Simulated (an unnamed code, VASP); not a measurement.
Two plane-wave programs on LiSe6

```
CELL_PARAMETERS angstrom
8.62822 0.00000 0.00000
-4.31411 7.47225 0.00000
0.00000 0.00000 2.66083
ATOMIC_POSITIONS crystal
Li 0.00000 0.00000 0.50000
Se 0.32620 0.32620 0.00000
Se 0.00000 0.67380 0.00000
Se 0.67380 0.00000 0.00000
Se 0.00000 0.32620 0.00000
Se 0.67380 0.67380 0.00000
Se 0.32620 0.00000 0.00000
```

Alike in both runs: task relaxation of cell and atoms; functional PBE; dispersion D3(BJ); k mesh 6 × 6 × 14; occupations gaussian, width 0.1 eV; no spin polarisation.

|  | VASP | unnamed code |
| --- | --- | --- |
| version | VASP 6.6.1 | unnamed code |
| potentials or method | VASP PAW PBE potentials, release 64 (Li_sv, Se) | scalar-relativistic, plane waves, PAW |
| plane-wave cutoff (eV) | 600 | 420 |
| valence electrons in the cell | 39 | 99 |

```csv
,VASP,unnamed code,unnamed code less VASP
"gap on the k mesh at the Fermi level, each at its own relaxed structure (eV)",none,none,-
relaxed volume (Å³/atom),24.43,24.42,-0.008
relaxed cell length with the largest relative difference (Å),2.645,2.644,-0.0006
```

A gap of «none» marks a metal or a gap that the smearing closes. The two sets of potentials don't hold the same shells in valence.

Caveats: the cutoff is under 1.25 times the usual one of these potentials, so pressure, stress and relaxed cells hold a basis-set (Pulay) error (VASP); the bands computed are all filled at some k points, so no gap is given.

Time and hardware:

|  | VASP | unnamed code |
| --- | --- | --- |
| wall time | not given | 172 s |
| run on | 1 core | 1 thread |
| processor | Intel Xeon Platinum 8375C (Ice Lake) | Arm Neoverse V2 |
| launch command | `mpirun -np 1 vasp_std > vasp.out` | `dft run input.yaml --threads 1 --pin off --max-ram 2048MiB --backend cpu --events-out ev --progress --plain --runs-dir out` |

Each time is that of a single run on a host shared with other jobs, which can slow it. The unnamed code's time covers its whole relaxation, of 5 steps. The unnamed code was a development build.

A closer look at the VASP input:

There is a warning in the output of the VASP run above:

```
Your highest band is occupied at some k-points! Unless you are
performing a calculation for an insulator or semiconductor, without
unoccupied bands, you have included TOO FEW BANDS!! Please increase
the parameter NBANDS in file INCAR to ensure that the highest band
is unoccupied at all k-points. It is always recommended to include
a few unoccupied bands to accelerate the convergence of
molecular-dynamics runs (even for insulators or semiconductors),
since the presence of unoccupied bands improves wavefunction
prediction and helps to suppress 'band-crossings'.
```

With 23 bands the highest one wasn't always empty. A run without an empty band can't tell whether further states should be occupied, and if they should, its results are off.

The run was repeated with this line in the INCAR, and nothing else changed:

```
NBANDS = 33
```

The warning no longer appears.

|  | first run | second run |
| --- | --- | --- |
| relaxed volume per atom (Å³) | 24.43 | 24.43 |
| relaxed length of the third cell vector (Å) | 2.645 | 2.645 |

Here the values hardly move, which could only be known by checking.

Both runs used VASP 6.6.1, the later one in a build with local bug fixes.
